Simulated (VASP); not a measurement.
Write the native input for VASP 6.6.1 that does the following.

- Task: relaxation of cell and atoms
- Functional: LDA
- Potentials or basis: VASP PAW LDA potentials, release 64 (Sb)
- Cutoff: 600 eV
- k mesh: 6 × 6 × 1
- Occupations: fermi-dirac, width 0.02 eV
- Spin: no spin polarisation
- Dipole correction: yes
- Further INCAR settings: ALGO = Normal; EDIFF = 1e-06; IBRION = 2; EDIFFG = -0.005; NSW = 80; ISIF = 3

The structure of Sb lies in POSCAR:

```
Sb
1.0
    4.1292798844      0.0000000000      0.0000000000
   -2.0646399422      3.5760612792      0.0000000000
    0.0000000000      0.0000000000     26.8552477996
Sb
2
Direct
    0.3333333333      0.6666666667      0.3146272447
    0.6666666667      0.3333333333      0.3752797723
```

These files were run (other wordings do the same):

INCAR

```
SYSTEM = Sb
ALGO = Normal
DIPOL = 0.5 0.5 0.345
EDIFF = 1E-6
EDIFFG = -0.005
ENCUT = 600
IBRION = 2
IDIPOL = 3
ISIF = 3
ISMEAR = -1
LASPH = .TRUE.
LCHARG = .FALSE.
LDIPOL = .TRUE.
LREAL = .FALSE.
LWAVE = .FALSE.
NELM = 100
NSW = 80
PREC = Accurate
SIGMA = 0.02
```

KPOINTS

```
k-points
0
G
  6 6 1
  0 0 0
```

Potentials or basis: VASP PAW LDA potentials, release 64 (Sb).

Launch:

```console
$ cat potpaw_LDA.64/Sb/POTCAR > POTCAR
$ mpirun -np 1 vasp_std > vasp.out
```

It gave:

| Quantity | Value |
| --- | --- |
| Relaxed cell | a = 4.018 Å, b = 4.018 Å, c = 26.877 Å, α = 90.00°, β = 90.00°, γ = 120.00° |
| Space group after relaxing (to 0.1 Å) | P-3m1 (No. 164) |
| Energy gained by relaxing | 17.0 meV/atom |
| Ionic steps | 5 |
| Band gap on the k mesh | 1.10 eV (least direct gap 1.65 eV) |

Caveat: spin-orbit coupling is left out, which moves the levels of the heavy elements.

Wall time 6 min on 1 thread of Intel Xeon 8259CL, with other jobs on the host, peak memory 0.45 GiB.

Refining the calculation:

A setting needs another look in the VASP run above. ISIF = 3 relaxes the whole cell, including the vector across the vacuum. That length has no physical value to relax to, so the relaxed volume means nothing, and if the vacuum shrinks the periodic images begin to interact. Only the in-plane vectors should relax.

The run was repeated with this line in the INCAR, all else as before:

```
LATTICE_CONSTRAINTS = .TRUE. .TRUE. .FALSE.
```

|  | first run | second run |
| --- | --- | --- |
| length of the vector across the vacuum (Å) | 26.877 | 26.855 |
| relaxed length of the first cell vector (Å) | 4.018 | 4.018 |
| relaxed length of the second cell vector (Å) | 4.018 | 4.018 |
| gap on the k mesh (eV) | 1.10 | 1.10 |

The first run's third vector and volume are artefacts of the relaxation. The in-plane vectors agree to 0.002 Å, so those stand.

Both runs used VASP 6.6.1, the later one in a build with local bug fixes that don't change this comparison. The second took 147 s on one core of an Intel Xeon Platinum 8259CL, on a shared host.
